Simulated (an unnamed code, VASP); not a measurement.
# Cross-check of TiO2 between VASP and the unnamed code, part 2 of 2

One calculation is typed for both programs; each brings its own data sets. How far apart do they land? The cell is taken from a series of runs on this material, whose earlier steps may have relaxed, scaled, displaced or heated it; both programs get it as it stands.

VASP 6.6.1 and the unnamed code.

So far: Starting point; the unnamed code: zone-centre phonons, PBE.

### 3. VASP: zone-centre phonons, PBE

Level of this step: PBE, no spin polarisation; plane waves and PAW (Ti_sv, O) (VASP).

The same cell, functional and mesh now go to VASP, with its own data sets.

Lines of VASP's logs that name or quote its potential files are left out.

The input, INCAR:

```
SYSTEM = TiO2
PREC = Accurate
ENCUT = 600
EDIFF = 1E-08
NELM = 120
ISMEAR = 0
SIGMA = 0.01
LREAL = .FALSE.
ALGO = Normal
GGA = PE
NBANDS = 18
LASPH = .TRUE.
LORBIT = 11
LWAVE = .FALSE.
LCHARG = .FALSE.
ISIF = 2
LDIPOL = .TRUE.
IDIPOL = 3
DIPOL = 0.5 0.5 0.353
LVHAR = .TRUE.
IBRION = 8
GGA_COMPAT = .FALSE.
EFERMI = MIDGAP
NELMDL = -8
KPAR = 2
```

The input, POSCAR:

```
TiO2
1.0
    2.9894192626      0.0000000000      0.0000000000
   -1.4947096313      2.5889130240      0.0000000000
    0.0000000000      0.0000000000     28.3080000000
Ti O
1 2
Direct
    0.0000000000      0.0000000000      0.3532570298
    0.3333333333      0.6666666667      0.3873407215
    0.6666666667      0.3333333333      0.3191733381
```

The input, KPOINTS:

```
Automatic mesh
0
Gamma
12 12 1
0 0 0
```

Potentials, in the order of the species: Ti_sv and O (PBE family, release 64).

Launch:

```console
$ mpirun -np 2 vasp_std
```

Numbers of over 12 decimals in the logs are rounded to 6 here.

The log of the run:

```text
[banner, memory and clock lines left out]
running    2 mpi-ranks, on    1 nodes
 distrk:  each k-point on    1 cores,    2 groups
 distr:  one band on    1 cores,    1 groups

 POSCAR found type information on POSCAR TiO
 POSCAR found :  2 types and       3 ions
 LDA part: xc-table for (Slater+PW92), standard interpolation
 POSCAR, INCAR and KPOINTS ok, starting setup
 FFT: planning ... GRIDC
 FFT: planning ... GRID_SOFT
 FFT: planning ... GRID
 WAVECAR not read
 entering main loop
       N       E                     dE             d eps       ncg     rms          rms(c)
DAV:   1     0.238270405481E+03    0.23827E+03   -0.12489E+04   836   0.119E+03
DAV:   2     0.381325071003E+01   -0.23446E+03   -0.22386E+03   910   0.300E+02
DAV:   3    -0.333326772092E+02   -0.37146E+02   -0.37015E+02  1040   0.124E+02
DAV:   4    -0.348096550238E+02   -0.14770E+01   -0.14747E+01   970   0.241E+01
DAV:   5    -0.348930790005E+02   -0.83424E-01   -0.83415E-01  1076   0.447E+00
DAV:   6    -0.348942035082E+02   -0.11245E-02   -0.11245E-02   976   0.569E-01
DAV:   7    -0.348942428091E+02   -0.39301E-04   -0.39300E-04  1112   0.869E-02
DAV:   8    -0.348942430565E+02   -0.24746E-06   -0.24735E-06   976   0.871E-03    0.219E+01
DAV:   9    -0.272936598325E+02    0.76006E+01   -0.50526E+01   906   0.805E+01    0.977E+00
DAV:  10    -0.267577132459E+02    0.53595E+00   -0.13454E+01   866   0.340E+01    0.703E+00
DAV:  11    -0.265689482736E+02    0.18876E+00   -0.24333E+00   752   0.186E+01    0.247E+00
DAV:  12    -0.265318099921E+02    0.37138E-01   -0.22060E-01   818   0.444E+00    0.163E+00
DAV:  13    -0.265134897504E+02    0.18320E-01   -0.22884E-02   830   0.170E+00    0.114E+00
DAV:  14    -0.265009614314E+02    0.12528E-01   -0.73365E-02   854   0.321E+00    0.241E-01
[...]
DAV:  24    -0.265011948002E+02   -0.19036E-04   -0.12360E-06   836   0.412E-03    0.610E-04
DAV:  25    -0.265011980107E+02   -0.32105E-05   -0.71323E-08   924   0.322E-03    0.671E-04
DAV:  26    -0.265012014450E+02   -0.34343E-05   -0.94850E-08   790   0.254E-03    0.347E-04
DAV:  27    -0.265012021691E+02   -0.72415E-06   -0.31638E-09   686   0.386E-04    0.104E-04
DAV:  28    -0.265012024975E+02   -0.32836E-06   -0.27884E-09   552   0.336E-04    0.711E-05
DAV:  29    -0.265012025508E+02   -0.53264E-07   -0.25437E-10   598   0.220E-04    0.234E-05
DAV:  30    -0.265012025753E+02   -0.24504E-07    0.62674E-11   502   0.749E-05    0.778E-06
DAV:  31    -0.265012025784E+02   -0.31810E-08    0.18969E-10   524   0.370E-05
   1 F= -.26501203E+02 E0= -.26501203E+02  d E =0.000000E+00
 Linear response reoptimize wavefunctions to high precision
DAV:   1    -0.265012025841E+02   -0.56052E-08    0.21935E-10   528   0.437E-05
DAV:   2    -0.265012025841E+02   -0.54570E-10    0.23066E-10   496   0.134E-05
 Linear response DOF=           4
 Linear response progress:
  Degree of freedom:   1/  4
       N       E                     dE             d eps       ncg     rms          rms(c)
RMM:   1    -0.714741613741E+00   -0.71474E+00    0.71640E+00  1571   0.127E+02
RMM:   2    -0.690366968792E+00    0.24375E-01   -0.14788E-01  2612   0.370E+00    0.271E-01
RMM:   3    -0.688365540550E+00    0.20014E-02   -0.26936E-02  3130   0.102E+00    0.143E-01
[... 3 lines left out ...]
RMM:   7    -0.689683363212E+00   -0.39823E-03   -0.10669E-04  3516   0.460E-02    0.578E-03
RMM:   8    -0.689552047760E+00    0.13132E-03   -0.45533E-05  3757   0.233E-02    0.156E-03
RMM:   9    -0.689421363475E+00    0.13068E-03   -0.22329E-05  3564   0.143E-02    0.295E-03
RMM:  10    -0.689522501974E+00   -0.10114E-03   -0.12958E-05  3408   0.913E-03    0.325E-04
RMM:  11    -0.689526050694E+00   -0.35487E-05   -0.11430E-05  3952   0.566E-03    0.206E-04
RMM:  12    -0.689529665104E+00   -0.36144E-05   -0.74460E-06  3880   0.373E-03    0.180E-04
RMM:  13    -0.689524636098E+00    0.50290E-05   -0.57200E-06  3865   0.259E-03    0.374E-04
RMM:  14    -0.689527863456E+00   -0.32274E-05   -0.33545E-06  3690   0.194E-03    0.262E-04
[...]
RMM:  24    -0.689535455849E+00    0.35943E-07   -0.31715E-07  3706   0.297E-04    0.109E-05
RMM:  25    -0.689535430377E+00    0.25472E-07   -0.20342E-07  3781   0.257E-04    0.138E-05
RMM:  26    -0.689535419481E+00    0.10896E-07   -0.15650E-07  3696   0.225E-04    0.168E-05
RMM:  27    -0.689535418170E+00    0.13103E-08   -0.17088E-07  3547   0.200E-04    0.184E-05
RMM:  28    -0.689535365458E+00    0.52713E-07   -0.12718E-07  3676   0.180E-04    0.213E-05
RMM:  29    -0.689535368235E+00   -0.27774E-08   -0.16088E-07  3389   0.161E-04    0.230E-05
RMM:  30    -0.689535369017E+00   -0.78244E-09    0.25902E-07  3284   0.145E-04    0.245E-05
RMM:  31    -0.689535371995E+00   -0.29779E-08   -0.36157E-08  3187   0.131E-04    0.258E-05
 first order change of Fermi-energy   0.66552E-03
 force on displaced ion       1 direction 1 :  -1.295   0.000   0.000
 Linear response progress:
  Degree of freedom:   2/  4
       N       E                     dE             d eps       ncg     rms          rms(c)
RMM:   1    -0.976787912774E+00   -0.97679E+00    0.19965E+00   694   0.123E+02
RMM:   2    -0.984301662486E+00   -0.75137E-02   -0.13202E-01  1164   0.320E+00    0.467E-01
RMM:   3    -0.971642793254E+00    0.12659E-01   -0.46236E-02  1250   0.140E+00    0.549E-01
RMM:   4    -0.967262584688E+00    0.43802E-02   -0.18142E-02  1268   0.753E-01    0.196E-01
RMM:   5    -0.966275151836E+00    0.98743E-03   -0.94204E-03  1266   0.584E-01    0.510E-02
RMM:   6    -0.966892553197E+00   -0.61740E-03   -0.10958E-03  1416   0.194E-01    0.271E-02
RMM:   7    -0.967634614156E+00   -0.74206E-03   -0.25443E-04  1356   0.982E-02    0.146E-02
RMM:   8    -0.968249623850E+00   -0.61501E-03   -0.16747E-04  1316   0.649E-02    0.750E-03
RMM:   9    -0.968442442913E+00   -0.19282E-03   -0.43615E-05  1424   0.314E-02    0.346E-03
RMM:  10    -0.968618916496E+00   -0.17647E-03   -0.29589E-05  1395   0.220E-02    0.301E-03
RMM:  11    -0.968769700896E+00   -0.15078E-03   -0.21898E-05  1411   0.161E-02    0.140E-03
RMM:  12    -0.968800184741E+00   -0.30484E-04   -0.18118E-05  1422   0.114E-02    0.147E-03
RMM:  13    -0.968798386308E+00    0.17984E-05   -0.86179E-06  1466   0.652E-03    0.511E-04
RMM:  14    -0.968791124786E+00    0.72615E-05   -0.51086E-06  1431   0.476E-03    0.355E-04
[...]
RMM:  26    -0.968751488634E+00   -0.48289E-07   -0.32150E-07  1645   0.179E-04    0.295E-06
RMM:  27    -0.968751490283E+00   -0.16484E-08   -0.26133E-07  1543   0.149E-04    0.607E-06
RMM:  28    -0.968751514283E+00   -0.24000E-07   -0.22872E-07  1492   0.126E-04    0.804E-06
RMM:  29    -0.968751519051E+00   -0.47686E-08   -0.17864E-07  1458   0.106E-04    0.103E-05
RMM:  30    -0.968751519706E+00   -0.65425E-09   -0.15670E-07  1430   0.897E-05    0.121E-05
RMM:  31    -0.968751520727E+00   -0.10213E-08   -0.12616E-07  1402   0.763E-05    0.135E-05
RMM:  32    -0.968751520951E+00   -0.22369E-09   -0.10978E-07  1378   0.652E-05    0.148E-05
RMM:  33    -0.968751520859E+00    0.91867E-10   -0.89834E-08  1375   0.559E-05    0.159E-05
 first order change of Fermi-energy   0.27513E+00
 force on displaced ion       1 direction 3 :   0.000  -0.000 -62.871
 Linear response progress:
  Degree of freedom:   3/  4
       N       E                     dE             d eps       ncg     rms          rms(c)
RMM:   1    -0.371842797247E+00   -0.37184E+00    0.15535E-01  6136   0.399E+00
RMM:   2    -0.356512081783E+00    0.15331E-01   -0.16108E-02  5091   0.101E+00    0.179E-01
RMM:   3    -0.358596592374E+00   -0.20845E-02   -0.42949E-03  5901   0.344E-01    0.976E-02
[... 12 lines left out ...]
RMM:  16    -0.360843458965E+00    0.67618E-07   -0.12441E-07  6584   0.169E-04    0.236E-05
RMM:  17    -0.360843421277E+00    0.37687E-07   -0.76924E-08  6531   0.106E-04    0.922E-06
RMM:  18    -0.360843415750E+00    0.55276E-08    0.75109E-09  6874   0.632E-05    0.345E-06
 first order change of Fermi-energy  -0.32752E+00
 force on displaced ion       2 direction 1 :  -7.259   0.002   0.005
 Linear response progress:
  Degree of freedom:   4/  4
       N       E                     dE             d eps       ncg     rms          rms(c)
RMM:   1    -0.425272325105E+00   -0.42527E+00    0.69411E-02  1466   0.483E+00
RMM:   2    -0.390553678723E+00    0.34719E-01   -0.19735E-02  1346   0.105E+00    0.338E-01
RMM:   3    -0.391285517826E+00   -0.73184E-03   -0.88291E-03  1356   0.562E-01    0.232E-01
RMM:   4    -0.391060657000E+00    0.22486E-03   -0.22413E-03  1363   0.313E-01    0.106E-01
RMM:   5    -0.392023090609E+00   -0.96243E-03   -0.96868E-04  1477   0.173E-01    0.228E-02
RMM:   6    -0.391954754774E+00    0.68336E-04   -0.32561E-04  1565   0.897E-02    0.134E-02
RMM:   7    -0.391977321770E+00   -0.22567E-04   -0.84706E-05  1659   0.445E-02    0.127E-02
RMM:   8    -0.391986812248E+00   -0.94905E-05   -0.23871E-05  1650   0.233E-02    0.177E-02
RMM:   9    -0.391983836743E+00    0.29755E-05   -0.13320E-05  1470   0.264E-02    0.569E-03
RMM:  10    -0.392004373990E+00   -0.20537E-04   -0.71802E-06  1508   0.101E-02    0.280E-03
RMM:  11    -0.392027316004E+00   -0.22942E-04   -0.21944E-06  1497   0.817E-03    0.114E-03
RMM:  12    -0.392035053475E+00   -0.77375E-05    0.43826E-06  1528   0.467E-03    0.159E-03
RMM:  13    -0.392030849536E+00    0.42039E-05    0.23157E-06  1531   0.281E-03    0.886E-04
RMM:  14    -0.392028219473E+00    0.26301E-05    0.18857E-06  1598   0.191E-03    0.395E-04
[...]
RMM:  20    -0.392017299793E+00    0.28744E-06    0.21831E-07  1686   0.103E-04    0.165E-05
RMM:  21    -0.392017055549E+00    0.24424E-06    0.11686E-07  1504   0.929E-05    0.121E-05
RMM:  22    -0.392017068718E+00   -0.13169E-07    0.10764E-07  1615   0.527E-05    0.297E-06
RMM:  23    -0.392017111886E+00   -0.43168E-07    0.34489E-08  1561   0.364E-05    0.192E-06
RMM:  24    -0.392017144305E+00   -0.32419E-07    0.44166E-08  1659   0.221E-05    0.102E-06
RMM:  25    -0.392017193199E+00   -0.48893E-07    0.38491E-08  1542   0.161E-05    0.987E-07
RMM:  26    -0.392017204611E+00   -0.11413E-07    0.39316E-08  1617   0.122E-05    0.422E-07
RMM:  27    -0.392017213833E+00   -0.92212E-08    0.13568E-08  1491   0.103E-05    0.233E-07
 first order change of Fermi-energy  -0.18316E+01
 force on displaced ion       2 direction 3 :  -0.000   0.000  -7.705
 Linear response finished
```

Parts of OUTCAR (step 3):

```text
ion  position               nearest neighbor table
   1  0.000  0.000  0.353-   3 1.98   2 1.98   3 1.98   2 1.98   3 1.98   2 1.98
   2  0.333  0.667  0.387-   1 1.98   1 1.98   1 1.98
   3  0.667  0.333  0.319-   1 1.98   1 1.98   1 1.98

  LATTYP: Found a hexagonal cell.
 ALAT       =     2.9894192626
 C/A-ratio  =     9.4693977369

 Subroutine GETGRP returns: Found 12 space group operations
 (whereof  6 operations were pure point group operations)

The static configuration has the point symmetry C_3v.
 The point group associated with its full space group is D_3d.

 Found     19 irreducible k-points:

   k-points           NKPTS =     19   k-points in BZ     NKDIM =     19   number of bands    NBANDS=     18

   dimension x,y,z NGX =    24 NGY =   24 NGZ =  240
   dimension x,y,z NGXF=    48 NGYF=   48 NGZF=  480

   ENCUT  =  600.0 eV  44.10 Ry    6.64 a.u.   5.97  5.97 56.54*2*pi/ulx,y,z

   NELECT =      24.0000    total number of electrons

 k-points in reciprocal lattice and weights: Automatic mesh
   0.00000000  0.00000000  0.00000000       0.007
   0.08333333  0.00000000  0.00000000       0.042
   0.16666667  0.00000000  0.00000000       0.042
   0.25000000 -0.00000000  0.00000000       0.042
   0.33333333  0.00000000  0.00000000       0.042
   0.41666667  0.00000000  0.00000000       0.042
   0.50000000 -0.00000000  0.00000000       0.021
   0.08333333  0.08333333  0.00000000       0.042
   0.16666667  0.08333333  0.00000000       0.083
[...]
0.33333333  0.25000000  0.00000000       0.083
   0.33333333  0.33333333  0.00000000       0.014

 dipolmoment           0.000000      0.000000      0.000000 electrons x Angstroem

 average (electrostatic) potential at core
       1 -86.9888       2 -80.0840       3 -80.0840

  Total        0.1425754      0.1425754      0.0223972      0.0000000     -0.0000000      0.0000000
  in kB        1.0426574      1.0426574      0.1637915      0.0000000     -0.0000000      0.0000000
  external PRESSURE =       0.7497021 kB  Pullay stress =       0.0000000 kB

  energy-cutoff  :      600.00
  volume of cell :      219.09
      direct lattice vectors                 reciprocal lattice vectors
     2.989419263  0.000000000  0.000000000     0.334513132  0.193131247  0.000000000
    -1.494709631  2.588913024  0.000000000     0.000000000  0.386262493  0.000000000
     0.000000000  0.000000000 28.308000000     0.000000000  0.000000000  0.035325703

 POSITION                                       TOTAL-FORCE (eV/Angst)
 -----------------------------------------------------------------------------------
      0.00000      0.00000     10.00000        -0.000000     -0.000000      0.000000
     -0.00000      1.72594     10.96484        -0.000000      0.000000      0.055946
      1.49471      0.86297      9.03516         0.000000     -0.000000     -0.055946
 -----------------------------------------------------------------------------------
    total drift:                               -0.000000     -0.000000      0.000061

 Eigenvectors and eigenvalues of the dynamical matrix
 ----------------------------------------------------

   1 f  =   19.600482 THz   123.153464 2PiTHz  653.801721 cm-1    81.061046 meV
             X         Y         Z           dx          dy          dz
      0.000000  0.000000 10.000000     0.000000   -0.000000   -0.936491
     -0.000000  1.725942 10.964841     0.000000   -0.000000    0.247976
      1.494710  0.862971  9.035159    -0.000000    0.000000    0.247976

   2 f  =   17.386937 THz   109.245348 2PiTHz  579.965794 cm-1    71.906562 meV
             X         Y         Z           dx          dy          dz
      0.000000  0.000000 10.000000     0.000000   -0.000000   -0.000000
     -0.000000  1.725942 10.964841     0.000000   -0.000000    0.707107
      1.494710  0.862971  9.035159    -0.000000    0.000000   -0.707107

   3 f  =   14.555275 THz    91.453489 2PiTHz  485.511708 cm-1    60.195753 meV
             X         Y         Z           dx          dy          dz
      0.000000  0.000000 10.000000    -0.000000   -0.000000    0.000000
     -0.000000  1.725942 10.964841     0.000001   -0.707107   -0.000000
      1.494710  0.862971  9.035159    -0.000001    0.707107   -0.000000

   4 f  =   14.555275 THz    91.453489 2PiTHz  485.511708 cm-1    60.195753 meV
             X         Y         Z           dx          dy          dz
      0.000000  0.000000 10.000000    -0.000000   -0.000000    0.000000
     -0.000000  1.725942 10.964841     0.707107    0.000001   -0.000000
      1.494710  0.862971  9.035159    -0.707107   -0.000001    0.000000

   5 f  =    4.062791 THz    25.527271 2PiTHz  135.520131 cm-1    16.802347 meV
             X         Y         Z           dx          dy          dz
      0.000000  0.000000 10.000000    -0.000034   -0.632773    0.000000
     -0.000000  1.725942 10.964841     0.000029    0.547539   -0.000000
      1.494710  0.862971  9.035159     0.000029    0.547539   -0.000000

   6 f  =    4.062791 THz    25.527271 2PiTHz  135.520131 cm-1    16.802347 meV
             X         Y         Z           dx          dy          dz
      0.000000  0.000000 10.000000     0.632773   -0.000034    0.000000
     -0.000000  1.725942 10.964841    -0.547539    0.000029   -0.000000
      1.494710  0.862971  9.035159    -0.547539    0.000029    0.000000

   7 f/i=    0.000827 THz     0.005196 2PiTHz    0.027585 cm-1     0.003420 meV
             X         Y         Z           dx          dy          dz
      0.000000  0.000000 10.000000     0.609210   -0.477977   -0.000000
     -0.000000  1.725942 10.964841     0.352022   -0.276191    0.000000
      1.494710  0.862971  9.035159     0.352022   -0.276191    0.000000

   8 f/i=    0.000827 THz     0.005196 2PiTHz    0.027585 cm-1     0.003420 meV
             X         Y         Z           dx          dy          dz
      0.000000  0.000000 10.000000    -0.477977   -0.609210   -0.000000
     -0.000000  1.725942 10.964841    -0.276191   -0.352022    0.000000
      1.494710  0.862971  9.035159    -0.276191   -0.352022    0.000000

   9 f/i=   11.409467 THz    71.687793 2PiTHz  380.578842 cm-1    47.185741 meV
             X         Y         Z           dx          dy          dz
      0.000000  0.000000 10.000000     0.000000   -0.000000   -0.350691
     -0.000000  1.725942 10.964841     0.000000   -0.000000   -0.662199
      1.494710  0.862971  9.035159    -0.000000   -0.000000   -0.662199

 ELASTIC MODULI CONTR FROM IONIC RELAXATION (kBar)
 Direction    XX          YY          ZZ          XY          YZ          ZX
 --------------------------------------------------------------------------------
 XX        -141.2864   -137.6839   -206.1632     -0.0000     17.0631      0.0000
 YY        -137.6839   -141.2864   -206.1632     -0.0000    -17.0631      0.0000
 ZZ        -206.1632   -206.1632   -304.7151     -0.0000     -0.0000      0.0000
 XY          -0.0000     -0.0000     -0.0000     -1.8013      0.0000     19.4795
 YZ          17.0631    -17.0631     -0.0000      0.0000   -161.6359     -0.0000
 ZX           0.0000      0.0000      0.0000     19.4795     -0.0000   -210.6589
 --------------------------------------------------------------------------------

 vacuum level on the upper side and lower side of the slab         1.779         1.779
```

This run has no spin polarisation, so a moment on Ti, if there is one, isn't seen. The gap is read on the k-mesh alone, so it is an upper bound where the band edges lie off the mesh. Energies printed during the response cycles are not total energies of the cell.

### 4. Side by side

Known differences besides the potentials themselves: fixed occupations in the unnamed code, narrow Gaussian smearing in VASP; the unnamed code cuts the interaction across the vacuum, VASP repeats the sheet with a dipole correction (LDIPOL); VASP's run holds the zone centre alone; the cutoff is 420 eV in the unnamed code and 600 eV in VASP. Total energies have different zeros and are not compared.

Compared:

```tsv
quantity	unnamed code	VASP	difference
frequency 1 of the sorted lists (cm⁻¹)	0.0	-380.6	+380.6
```

That frequency is where the two lists differ most. Here are all the zone-centre modes by rising frequency (cm⁻¹; imaginary ones negative). Three are rigid translations and should lie at zero:

```tsv
program	modes
unnamed code	0.0, 0.0, 0.0, 113.2, 113.2, 480.2, 480.2, 577.0, 617.4
VASP	-380.6, 0.0, 0.0, 135.5, 135.5, 485.5, 485.5, 580.0, 653.8
```

Not compared: the zone-centre modes one by one (VASP has an acoustic mode far from zero). Where the cell holds vacuum, a pressure given here is an average over it and none of the material.

### 5. Outcome

```json
{
 "difference in frequency 1 of the sorted lists (zone-centre phonons, PBE)": "381 cm⁻¹"
}
```

What this shows: The difference in frequency 1 of the sorted lists is 381 cm⁻¹ (zone-centre phonons, PBE). What causes the difference of the zone-centre phonons, PBE pair stays open here. How closely two codes agree says nothing of how well the functional describes the real material.

### A fault in the set-up: the dipole correction in a response run

The input of VASP's phonon run in step 3 combines linear response (IBRION = 8) with the dipole correction (LDIPOL). VASP doesn't warn of that, but in this version the combination can spoil the modes that move atoms along the normal. The modes show it: a free slab can be moved in any direction at no cost, so three of them must be zero, yet only two lie within 10 cm⁻¹ of zero.

The rerun leaves the dipole correction out. Changes to INCAR:

```diff
-LDIPOL = .TRUE.
-IDIPOL = 3
-DIPOL = 0.5 0.5 0.353
-LVHAR = .TRUE.
-KPAR = 2
+KPAR = 4
```

KPAR shares the k points among the ranks. The runs side by side:

| run | LDIPOL |
| --- | --- |
| first run | on |
| rerun | off |
| finite displacements | on |

The modes in cm⁻¹, with imaginary ones negative and each column sorted, so that a row need not be the same vibration throughout:

| no. | first run | rerun | finite displacements | unnamed code, unchanged |
| --- | --- | --- | --- | --- |
| 1 | -380.6 | -0.3 | -0.2 | 0.0 |
| 2 | 0.0 | -0.2 | -0.1 | 0.0 |
| 3 | 0.0 | -0.2 | -0.1 | 0.0 |
| 4 | 135.5 | 135.4 | 134.9 | 113.2 |
| 5 | 135.5 | 135.4 | 134.9 | 113.2 |
| 6 | 485.5 | 485.5 | 484.7 | 480.2 |
| 7 | 485.5 | 485.5 | 484.7 | 480.2 |
| 8 | 580.0 | 578.4 | 578.0 | 577.0 |
| 9 | 653.8 | 614.2 | 618.6 | 617.4 |

Finite displacements (IBRION = 6) are an independent check, and do work with the dipole correction. Row by row, the rerun and that check differ by at most 4.5 cm⁻¹. The first run was on 2 MPI ranks of Intel Xeon 6975P-C (Granite Rapids), shared host. The new runs used another build of VASP 6.6.1, on 4 MPI ranks of AMD EPYC (Zen 4) in a virtual machine, shared host.

Row by row, the first run and the rerun differ most at no. 1 (-380.6 against -0.3 cm⁻¹) and no. 9 (653.8 against 614.2 cm⁻¹). Row by row, the rerun and the unnamed code differ most at no. 4 (135.4 against 113.2 cm⁻¹) and no. 5 (135.4 against 113.2 cm⁻¹). These values supersede the first ones. Other numbers and conclusions above still rest on the first settings, and may be off too.

[Lines on the potential files, build, host, timing and source positions are cut from VASP's logs without a mark.]

[Logs are printed without paths, hosts, clocks, repeated set-up lines and the standing remarks that a program may print on its own settings, such as how far it seeks lower states.]

[Hosts, paths, dates, database ids (printed as entryN), source tags and the programs' standing remarks are cut or masked in the printed files.]

[VASP runs that did not converge can be left out without a line of their own.]
